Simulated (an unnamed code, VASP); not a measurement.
# Cross-check of SnSe2 between VASP and the unnamed code, part 2 of 2

Wanted: the spread between two codes on one cell, functional and k mesh. The cell is taken from a series of runs on this material, whose earlier steps may have relaxed, scaled, displaced or heated it; both programs get it as it stands.

VASP 6.6.1 and the unnamed code.

So far: Starting point; the unnamed code: zone-centre phonons, PBE.

## 3. VASP: zone-centre phonons, PBE

Level of this step: PBE; plane waves and PAW (Sn_d, Se) (VASP).

The same cell, functional and mesh now go to VASP, with its own data sets.

Lines of VASP's logs that name or quote its potential files are left out.

INCAR reads:

```
SYSTEM = SnSe2
PREC = Accurate
ENCUT = 500
EDIFF = 1E-08
NELM = 120
ISMEAR = 0
SIGMA = 0.01
LREAL = .FALSE.
ALGO = Normal
GGA = PE
NBANDS = 19
LORBIT = 11
LWAVE = .FALSE.
LCHARG = .FALSE.
ISIF = 2
LDIPOL = .TRUE.
IDIPOL = 3
DIPOL = 0.5 0.5 0.334
LVHAR = .TRUE.
IBRION = 8
LASPH = .TRUE.
GGA_COMPAT = .FALSE.
EFERMI = MIDGAP
NELMDL = -8
KPAR = 2
```

POSCAR reads:

```
SnSe2
1.0
    3.8683279779      0.0000000000      0.0000000000
   -1.9341639889      3.5175738140      0.0000000000
    0.0000000000      0.0000000000     29.9272000000
Sn Se
1 2
Direct
    0.0000000000      0.0000000000      0.3341441899
    0.3340711820      0.6681423639      0.3864041830
    0.6659288180      0.3318576361      0.2818841968
```

KPOINTS reads:

```
Automatic mesh
0
Gamma
9 9 1
0 0 0
```

The projector-augmented-wave data sets are Sn_d and Se (PBE family, release 64).

Command:

```console
mpirun -np 2 vasp_std
```

Numbers of over 12 decimals in the logs are rounded to 6 here.

Log:

```text
[banner, memory and clock lines left out]
running    2 mpi-ranks, on    1 nodes
 distrk:  each k-point on    1 cores,    2 groups
 distr:  one band on    1 cores,    1 groups

 POSCAR found type information on POSCAR SnSe
 POSCAR found :  2 types and       3 ions
 LDA part: xc-table for (Slater+PW92), standard interpolation
 POSCAR, INCAR and KPOINTS ok, starting setup
 FFT: planning ... GRIDC
 FFT: planning ... GRID_SOFT
 FFT: planning ... GRID
 WAVECAR not read
 entering main loop
       N       E                     dE             d eps       ncg     rms          rms(c)
DAV:   1     0.170336929925E+03    0.17034E+03   -0.10153E+04  1150   0.980E+02
DAV:   2     0.852245692486E+01   -0.16181E+03   -0.15808E+03  1284   0.212E+02
DAV:   3    -0.115039732620E+02   -0.20026E+02   -0.19962E+02  1169   0.854E+01
DAV:   4    -0.120956466000E+02   -0.59167E+00   -0.59061E+00  1298   0.180E+01
DAV:   5    -0.121079335596E+02   -0.12287E-01   -0.12286E-01  1397   0.274E+00
DAV:   6    -0.121081900681E+02   -0.25651E-03   -0.25651E-03  1303   0.319E-01
DAV:   7    -0.121082005375E+02   -0.10469E-04   -0.10469E-04  1432   0.534E-02
DAV:   8    -0.121082006254E+02   -0.87994E-07   -0.87744E-07  1362   0.527E-03    0.448E+00
DAV:   9    -0.118258407016E+02    0.28236E+00   -0.66386E-01  1449   0.790E+00    0.290E+00
DAV:  10    -0.118131707706E+02    0.12670E-01   -0.22301E-01  1066   0.297E+00    0.565E-01
DAV:  11    -0.118100159088E+02    0.31549E-02   -0.24820E-02  1164   0.152E+00    0.278E-01
DAV:  12    -0.118105379157E+02   -0.52201E-03   -0.24197E-03  1095   0.330E-01    0.655E-02
DAV:  13    -0.118105577884E+02   -0.19873E-04   -0.12728E-04  1507   0.102E-01    0.311E-02
DAV:  14    -0.118106059618E+02   -0.48173E-04   -0.75352E-05  1063   0.457E-02    0.781E-03
[...]
DAV:  21    -0.118107345995E+02   -0.19517E-05   -0.19386E-08  1079   0.748E-04    0.249E-04
DAV:  22    -0.118107363051E+02   -0.17055E-05   -0.25813E-08  1006   0.482E-04    0.289E-04
DAV:  23    -0.118107366453E+02   -0.34026E-06   -0.69235E-09  1058   0.339E-04    0.169E-04
DAV:  24    -0.118107370544E+02   -0.40908E-06   -0.13857E-09   989   0.191E-04    0.446E-05
DAV:  25    -0.118107372031E+02   -0.14870E-06    0.10606E-09  1061   0.102E-04    0.301E-05
DAV:  26    -0.118107373297E+02   -0.12655E-06    0.61447E-10   934   0.890E-05    0.376E-05
DAV:  27    -0.118107373534E+02   -0.23672E-07    0.17818E-09  1012   0.443E-05    0.680E-06
DAV:  28    -0.118107373579E+02   -0.45807E-08    0.19101E-09   889   0.316E-05
   1 F= -.11810737E+02 E0= -.11810737E+02  d E =0.000000E+00
 Linear response reoptimize wavefunctions to high precision
DAV:   1    -0.118107373605E+02   -0.25329E-08    0.19260E-09  1017   0.165E-05
DAV:   2    -0.118107373605E+02    0.10914E-10    0.19318E-09   675   0.768E-06
DAV:   3    -0.118107373604E+02    0.72760E-11    0.19305E-09   673   0.489E-06
 Linear response DOF=           6
 Linear response progress:
  Degree of freedom:   1/  6
       N       E                     dE             d eps       ncg     rms          rms(c)
RMM:   1    -0.209303053801E+00   -0.20930E+00    0.67957E-01  1144   0.127E+01
RMM:   2    -0.214436266015E+00   -0.51332E-02   -0.14513E-02  1708   0.877E-01    0.753E-02
RMM:   3    -0.214287396791E+00    0.14887E-03   -0.12659E-03  1838   0.241E-01    0.398E-02
RMM:   4    -0.214025956233E+00    0.26144E-03   -0.13082E-04  1900   0.807E-02    0.203E-02
RMM:   5    -0.213885083667E+00    0.14087E-03   -0.24116E-05  1839   0.346E-02    0.546E-03
RMM:   6    -0.213881688583E+00    0.33951E-05   -0.30020E-06  2026   0.130E-02    0.254E-03
RMM:   7    -0.213893172682E+00   -0.11484E-04   -0.47131E-07  1947   0.501E-03    0.775E-04
RMM:   8    -0.213891426145E+00    0.17465E-05   -0.11930E-07  2023   0.198E-03    0.290E-04
RMM:   9    -0.213893217281E+00   -0.17911E-05   -0.29761E-08  1976   0.868E-04    0.444E-05
RMM:  10    -0.213893598299E+00   -0.38102E-06   -0.49183E-08  2131   0.381E-04    0.265E-05
RMM:  11    -0.213893728108E+00   -0.12981E-06   -0.86684E-09  2060   0.178E-04    0.158E-05
RMM:  12    -0.213893788015E+00   -0.59907E-07    0.24908E-08  2103   0.934E-05    0.649E-06
RMM:  13    -0.213893801354E+00   -0.13340E-07    0.13595E-08  2054   0.517E-05    0.160E-06
RMM:  14    -0.213893792220E+00    0.91345E-08    0.12337E-08  2059   0.313E-05    0.105E-06
 first order change of Fermi-energy   0.20531E-03
 force on displaced ion       1 direction 1 :  -4.878   0.000   0.000
 Linear response progress:
  Degree of freedom:   2/  6
       N       E                     dE             d eps       ncg     rms          rms(c)
RMM:   1    -0.209854335884E+00   -0.20985E+00    0.65833E-01  1142   0.126E+01
RMM:   2    -0.215096835043E+00   -0.52425E-02   -0.14314E-02  1707   0.863E-01    0.753E-02
RMM:   3    -0.214936915687E+00    0.15992E-03   -0.12356E-03  1852   0.241E-01    0.395E-02
RMM:   4    -0.214683831165E+00    0.25308E-03   -0.13346E-04  1902   0.819E-02    0.205E-02
RMM:   5    -0.214552322135E+00    0.13151E-03   -0.24398E-05  1908   0.352E-02    0.732E-03
RMM:   6    -0.214534415915E+00    0.17906E-04   -0.35805E-06  2034   0.140E-02    0.337E-03
RMM:   7    -0.214539978493E+00   -0.55626E-05   -0.16914E-06  2032   0.557E-03    0.445E-04
RMM:   8    -0.214542687431E+00   -0.27089E-05   -0.48983E-07  2077   0.222E-03    0.189E-04
[...]
RMM:  11    -0.227636205692E+00   -0.14163E-04   -0.33848E-06  1920   0.392E-03    0.567E-04
RMM:  12    -0.227637333064E+00   -0.11274E-05   -0.55942E-07  1999   0.189E-03    0.208E-04
RMM:  13    -0.227638582829E+00   -0.12498E-05    0.17026E-06  1970   0.125E-03    0.161E-04
RMM:  14    -0.227636010082E+00    0.25727E-05    0.53467E-07  1980   0.770E-04    0.642E-05
RMM:  15    -0.227634782316E+00    0.12278E-05   -0.17079E-07  2003   0.396E-04    0.806E-05
RMM:  16    -0.227633363514E+00    0.14188E-05   -0.56164E-07  1994   0.248E-04    0.220E-05
RMM:  17    -0.227632476959E+00    0.88655E-06    0.75580E-08  1973   0.127E-04    0.222E-05
RMM:  18    -0.227632223326E+00    0.25363E-06    0.13862E-07  2049   0.614E-05    0.693E-06
RMM:  19    -0.227632143701E+00    0.79626E-07   -0.92200E-10  1945   0.359E-05    0.229E-06
RMM:  20    -0.227632144334E+00   -0.63298E-09   -0.69152E-09  2002   0.168E-05    0.184E-06
 first order change of Fermi-energy   0.23381E+00
 force on displaced ion       1 direction 3 :   0.000   1.052  -8.602
 Linear response progress:
  Degree of freedom:   4/  6
       N       E                     dE             d eps       ncg     rms          rms(c)
RMM:   1    -0.792381875500E-01   -0.79238E-01    0.67602E-02  3590   0.139E+00
RMM:   2    -0.789104285922E-01    0.32776E-03   -0.23420E-03  2639   0.261E-01    0.863E-02
RMM:   3    -0.791258293645E-01   -0.21540E-03   -0.17405E-04  2933   0.773E-02    0.457E-02
RMM:   4    -0.794305229012E-01   -0.30469E-03   -0.57446E-05  3035   0.462E-02    0.726E-03
RMM:   5    -0.794494173695E-01   -0.18894E-04   -0.48755E-06  3170   0.143E-02    0.343E-03
RMM:   6    -0.794427920437E-01    0.66253E-05   -0.52643E-07  3172   0.396E-03    0.123E-03
RMM:   7    -0.794482252636E-01   -0.54332E-05   -0.84855E-08  3215   0.148E-03    0.402E-04
RMM:   8    -0.794497517068E-01   -0.15264E-05    0.14425E-07  3217   0.513E-04    0.759E-05
RMM:   9    -0.794497277947E-01    0.23912E-07    0.19851E-07  3382   0.184E-04    0.168E-05
RMM:  10    -0.794496785849E-01    0.49210E-07   -0.47895E-08  3431   0.636E-05    0.765E-06
RMM:  11    -0.794497138055E-01   -0.35221E-07    0.41928E-09  3259   0.269E-05    0.388E-06
RMM:  12    -0.794497316143E-01   -0.17809E-07    0.24533E-08  3393   0.138E-05    0.135E-06
RMM:  13    -0.794497292311E-01    0.23832E-08    0.92349E-09  2898   0.782E-06    0.669E-07
 first order change of Fermi-energy   0.77249E-05
 force on displaced ion       2 direction 1 :  -2.821  -0.002   0.001
 Linear response progress:
  Degree of freedom:   5/  6
       N       E                     dE             d eps       ncg     rms          rms(c)
RMM:   1    -0.804125166553E-01   -0.80413E-01    0.68186E-02  2202   0.138E+00
RMM:   2    -0.799138227829E-01    0.49869E-03   -0.23443E-03  1622   0.246E-01    0.850E-02
RMM:   3    -0.800997398382E-01   -0.18592E-03   -0.16885E-04  1797   0.735E-02    0.454E-02
RMM:   4    -0.803910369599E-01   -0.29130E-03   -0.65670E-05  1846   0.477E-02    0.735E-03
RMM:   5    -0.804021416415E-01   -0.11105E-04   -0.53754E-06  1967   0.154E-02    0.360E-03
RMM:   6    -0.803975458887E-01    0.45958E-05   -0.53079E-07  1922   0.427E-03    0.139E-03
RMM:   7    -0.804008591681E-01   -0.33133E-05   -0.48131E-08  1964   0.158E-03    0.512E-04
RMM:   8    -0.804044891941E-01   -0.36300E-05   -0.44438E-08  1914   0.674E-04    0.149E-04
RMM:   9    -0.804048306162E-01   -0.34142E-06    0.11136E-08  1988   0.240E-04    0.391E-05
RMM:  10    -0.804046089103E-01    0.22171E-06    0.40246E-08  2016   0.107E-04    0.130E-05
RMM:  11    -0.804046897411E-01   -0.80831E-07   -0.64810E-08  2062   0.477E-05    0.116E-05
RMM:  12    -0.804047124010E-01   -0.22660E-07    0.49504E-08  1975   0.429E-05    0.538E-06
RMM:  13    -0.804047101555E-01    0.22455E-08    0.11682E-07  2097   0.232E-05    0.432E-06
RMM:  14    -0.804047011465E-01    0.90090E-08    0.82682E-09  1890   0.208E-05    0.242E-06
 first order change of Fermi-energy  -0.10901E-01
 force on displaced ion       2 direction 2 :  -0.000  -2.355   0.370
 Linear response progress:
  Degree of freedom:   6/  6
       N       E                     dE             d eps       ncg     rms          rms(c)
RMM:   1    -0.127643795895E+00   -0.12764E+00   -0.22931E-02  2282   0.162E+00
RMM:   2    -0.106544971681E+00    0.21099E-01   -0.95234E-03  1886   0.492E-01    0.145E-01
RMM:   3    -0.104837047292E+00    0.17079E-02   -0.28443E-03  1724   0.213E-01    0.859E-02
[... 18 lines left out ...]
RMM:  22    -0.104926752368E+00   -0.55025E-07   -0.68226E-09  1683   0.688E-06    0.429E-07
RMM:  23    -0.104926803082E+00   -0.50714E-07   -0.46930E-09  1724   0.728E-06    0.280E-07
RMM:  24    -0.104926805005E+00   -0.19230E-08   -0.27060E-09  1205   0.520E-06    0.980E-08
 first order change of Fermi-energy   0.23335E+00
 force on displaced ion       2 direction 3 :   0.000   0.357  -8.756
 Linear response finished
```

OUTCAR, selected parts (step 3):

```text
ion  position               nearest neighbor table
   1  0.000  0.000  0.334-   3 2.75   2 2.75   3 2.75   2 2.75   3 2.82   2 2.82
   2  0.334  0.668  0.386-   1 2.75   1 2.75   1 2.82
   3  0.666  0.332  0.282-   1 2.75   1 2.75   1 2.82

  LATTYP: Found a base centered orthorhombic cell.
 ALAT       =     3.8683279779
 B/A-ratio  =     1.8186533480
 C/A-ratio  =     7.7364691337

 Subroutine GETGRP returns: Found  4 space group operations
 (whereof  2 operations were pure point group operations)

The static configuration has the point symmetry C_1h.
 The point group associated with its full space group is C_2h.

 Found     25 irreducible k-points:

   k-points           NKPTS =     25   k-points in BZ     NKDIM =     25   number of bands    NBANDS=     19

   dimension x,y,z NGX =    28 NGY =   30 NGZ =  224
   dimension x,y,z NGXF=    56 NGYF=   60 NGZF=  448

   ENCUT  =  500.0 eV  36.75 Ry    6.06 a.u.   7.05  7.32 54.56*2*pi/ulx,y,z

   NELECT =      26.0000    total number of electrons

 k-points in reciprocal lattice and weights: Automatic mesh
   0.00000000  0.00000000  0.00000000       0.012
   0.11111111 -0.00000000  0.00000000       0.049
   0.22222222  0.00000000  0.00000000       0.049
   0.33333333  0.00000000  0.00000000       0.049
   0.44444444  0.00000000  0.00000000       0.049
   0.00000000  0.11111111  0.00000000       0.025
   0.11111111  0.11111111  0.00000000       0.049
   0.22222222  0.11111111  0.00000000       0.049
   0.33333333  0.11111111  0.00000000       0.049
[...]
0.00000000  0.44444444  0.00000000       0.025
   0.11111111  0.44444444  0.00000000       0.025

 dipolmoment           0.000000      0.000000      0.000000 electrons x Angstroem

 average (electrostatic) potential at core
       1-110.9491       2 -61.5368       3 -61.5368

  Total       -0.4524973     -2.0880977      0.0247403     -0.0000000     -0.0020188     -0.0000000
  in kB       -1.7803032     -8.2154015      0.0973379     -0.0000000     -0.0079428     -0.0000000
  external PRESSURE =      -3.2994556 kB  Pullay stress =       0.0000000 kB

  energy-cutoff  :      500.00
  volume of cell :      407.22
      direct lattice vectors                 reciprocal lattice vectors
     3.868327978  0.000000000  0.000000000     0.258509621  0.142143428  0.000000000
    -1.934163989  3.517573814  0.000000000     0.000000000  0.284286856  0.000000000
     0.000000000  0.000000000 29.927200000     0.000000000  0.000000000  0.033414419

 POSITION                                       TOTAL-FORCE (eV/Angst)
 -----------------------------------------------------------------------------------
      0.00000      0.00000     10.00000         0.000000      0.000000      0.000000
      0.00000      2.35024     11.56400        -0.000000     -0.000637      0.011697
      1.93416      1.16733      8.43600         0.000000      0.000637     -0.011697
 -----------------------------------------------------------------------------------
    total drift:                                0.000000     -0.000000      0.000027

 Eigenvectors and eigenvalues of the dynamical matrix
 ----------------------------------------------------

   1 f  =    6.968564 THz    43.784777 2PiTHz  232.446262 cm-1    28.819651 meV
             X         Y         Z           dx          dy          dz
      0.000000  0.000000 10.000000     0.000000    0.073701   -0.621387
      0.000000  2.350240 11.563995    -0.000000   -0.045284    0.549702
      1.934164  1.167334  8.436005    -0.000000   -0.045284    0.549702

   2 f  =    5.039413 THz    31.663565 2PiTHz  168.096720 cm-1    20.841328 meV
             X         Y         Z           dx          dy          dz
      0.000000  0.000000 10.000000    -0.000000   -0.000000   -0.000000
      0.000000  2.350240 11.563995    -0.000000   -0.032057    0.706380
      1.934164  1.167334  8.436005     0.000000    0.032057   -0.706380

   3 f  =    4.202961 THz    26.407982 2PiTHz  140.195685 cm-1    17.382042 meV
             X         Y         Z           dx          dy          dz
      0.000000  0.000000 10.000000     0.754031    0.000000    0.000000
      0.000000  2.350240 11.563995    -0.464455   -0.000000   -0.000000
      1.934164  1.167334  8.436005    -0.464455   -0.000000   -0.000000

   4 f  =    3.464796 THz    21.769952 2PiTHz  115.573139 cm-1    14.329237 meV
             X         Y         Z           dx          dy          dz
      0.000000  0.000000 10.000000    -0.000000    0.749247    0.018477
      0.000000  2.350240 11.563995     0.000000   -0.461616   -0.077812
      1.934164  1.167334  8.436005     0.000000   -0.461616   -0.077812

   5 f  =    3.137599 THz    19.714115 2PiTHz  104.659032 cm-1    12.976060 meV
             X         Y         Z           dx          dy          dz
      0.000000  0.000000 10.000000    -0.000000    0.000000    0.000000
      0.000000  2.350240 11.563995    -0.707107   -0.000000   -0.000000
      1.934164  1.167334  8.436005     0.707107    0.000000    0.000000

   6 f  =    3.038371 THz    19.090651 2PiTHz  101.349162 cm-1    12.565689 meV
             X         Y         Z           dx          dy          dz
      0.000000  0.000000 10.000000    -0.000000   -0.000000   -0.000000
      0.000000  2.350240 11.563995     0.000000   -0.706380   -0.032057
      1.934164  1.167334  8.436005    -0.000000    0.706380    0.032057

   7 f/i=    0.008407 THz     0.052821 2PiTHz    0.280418 cm-1     0.034767 meV
             X         Y         Z           dx          dy          dz
      0.000000  0.000000 10.000000    -0.000000    0.656882   -0.000556
      0.000000  2.350240 11.563995    -0.000000    0.533153   -0.000430
      1.934164  1.167334  8.436005    -0.000000    0.533153   -0.000430

   8 f/i=    0.009794 THz     0.061536 2PiTHz    0.326686 cm-1     0.040504 meV
             X         Y         Z           dx          dy          dz
      0.000000  0.000000 10.000000     0.656838    0.000000   -0.000000
      0.000000  2.350240 11.563995     0.533181    0.000000   -0.000000
      1.934164  1.167334  8.436005     0.533181    0.000000   -0.000000

   9 f/i=    1.305136 THz     8.200412 2PiTHz   43.534657 cm-1     5.397607 meV
             X         Y         Z           dx          dy          dz
      0.000000  0.000000 10.000000    -0.000000   -0.041260   -0.783285
      0.000000  2.350240 11.563995     0.000000    0.024656   -0.437919
      1.934164  1.167334  8.436005     0.000000    0.024656   -0.437919

 ELASTIC MODULI CONTR FROM IONIC RELAXATION (kBar)
 Direction    XX          YY          ZZ          XY          YZ          ZX
 --------------------------------------------------------------------------------
 XX         -57.4404    -58.5604   -111.0235     -0.0000      5.2724      0.0000
 YY         -58.5604    -60.9929   -112.2900     -0.0000     12.6302      0.0000
 ZZ        -111.0235   -112.2900   -215.2167     -0.0000      5.1409      0.0000
 XY          -0.0000     -0.0000     -0.0000     -1.0976      0.0000     -8.8758
 YZ           5.2724     12.6302      5.1409      0.0000    -41.2675     -0.0000
 ZX           0.0000      0.0000      0.0000     -8.8758     -0.0000    -71.7749
 --------------------------------------------------------------------------------

 vacuum level on the upper side and lower side of the slab         1.931         1.931
```

The gap is read on the k-mesh alone, so it is an upper bound where the band edges lie off the mesh. Energies printed during the response cycles are not total energies of the cell.

## 4. Side by side

Known differences besides the potentials themselves: fixed occupations in the unnamed code, narrow Gaussian smearing in VASP; the unnamed code cuts the interaction across the vacuum, VASP repeats the sheet with a dipole correction (LDIPOL); the data sets hold 46 valence electrons in the unnamed code (on its PAW soft_1 files) and 26 in VASP; the cutoff is 420 eV in the unnamed code and 500 eV in VASP. Total energies have different zeros and are not compared.

Compared:

```csv
quantity,unnamed code,VASP,difference
frequency 1 of the sorted lists (cm⁻¹),0.0,-43.5,+43.5
```

That frequency is where the two lists differ most. Here are all the zone-centre modes by rising frequency (cm⁻¹; imaginary ones negative). Three are rigid translations and should lie at zero:

```csv
program,modes
unnamed code,"0.0, 0.0, 0.0, 101.1, 104.6, 115.5, 140.3, 167.8, 237.0"
VASP,"-43.5, -0.3, -0.3, 101.3, 104.7, 115.6, 140.2, 168.1, 232.4"
```

Not compared: the zone-centre modes one by one (VASP has an acoustic mode far from zero). Where the cell holds vacuum, a pressure given here is an average over it and none of the material.

## 5. Summary of results

| Quantity | Value |
| --- | --- |
| difference in frequency 1 of the sorted lists (zone-centre phonons, PBE) | 44 cm⁻¹ |

What this shows: The difference in frequency 1 of the sorted lists is 44 cm⁻¹ (zone-centre phonons, PBE). The data sets hold unlike numbers of valence electrons (46 in the unnamed code and 26 in VASP), so part of the differences may come from the potentials. What causes the difference of the zone-centre phonons, PBE pair stays open here. Such differences can come from data sets, numerical settings and the points named under the comparisons, not from the functional's error against experiment.

## Correction: the dipole correction in a response run

The input of VASP's phonon run in step 3 combines linear response (IBRION = 8) with the dipole correction (LDIPOL). VASP doesn't warn of that, but in this version the combination can spoil the modes that move atoms along the normal. The modes show it: a free slab can be moved in any direction at no cost, so three of them must be zero, yet only two lie within 10 cm⁻¹ of zero.

The rerun leaves the dipole correction out. Changes to INCAR:

```diff
-LDIPOL = .TRUE.
-IDIPOL = 3
-DIPOL = 0.5 0.5 0.334
-LVHAR = .TRUE.
-KPAR = 2
+KPAR = 8
```

KPAR shares the k points among the ranks. The runs side by side:

| run | LDIPOL |
| --- | --- |
| first run | on |
| rerun | off |
| finite displacements | on |

The modes in cm⁻¹, with imaginary ones negative and each column sorted, so that a row need not be the same vibration throughout:

| no. | first run | rerun | finite displacements | unnamed code, unchanged |
| --- | --- | --- | --- | --- |
| 1 | -43.5 | -0.3 | -0.1 | 0.0 |
| 2 | -0.3 | -0.3 | -0.1 | 0.0 |
| 3 | -0.3 | 0.0 | 0.0 | 0.0 |
| 4 | 101.3 | 101.3 | 101.3 | 101.1 |
| 5 | 104.7 | 104.7 | 104.7 | 104.6 |
| 6 | 115.6 | 115.4 | 115.7 | 115.5 |
| 7 | 140.2 | 140.2 | 140.4 | 140.3 |
| 8 | 168.1 | 167.9 | 167.9 | 167.8 |
| 9 | 232.4 | 237.5 | 237.8 | 237.0 |

Finite displacements (IBRION = 6) are an independent check, and do work with the dipole correction. Row by row, the rerun and that check differ by at most 0.4 cm⁻¹. Differences are taken before rounding. The first run was on 2 MPI ranks of Intel Xeon 6975P-C (Granite Rapids), shared host. The new runs used another build of VASP 6.6.1, on 8 MPI ranks of AMD EPYC (Zen 3) in a virtual machine, shared host.

Row by row, the first run and the rerun differ most at no. 1 (-43.5 against -0.3 cm⁻¹) and no. 9 (232.4 against 237.5 cm⁻¹). Row by row, the rerun and the unnamed code differ by at most 0.5 cm⁻¹. These values supersede the first ones. Other numbers and conclusions above still rest on the first settings, and may be off too.

[Lines on the potential files, build, host, timing and source positions are cut from VASP's logs without a mark.]

[Logs are printed without paths, hosts, clocks, repeated set-up lines and the standing remarks that a program may print on its own settings, such as how far it seeks lower states.]

[Hosts, paths, dates, database ids (printed as entryN), source tags and the programs' standing remarks are cut or masked in the printed files.]

[VASP runs that did not converge can be left out without a line of their own.]
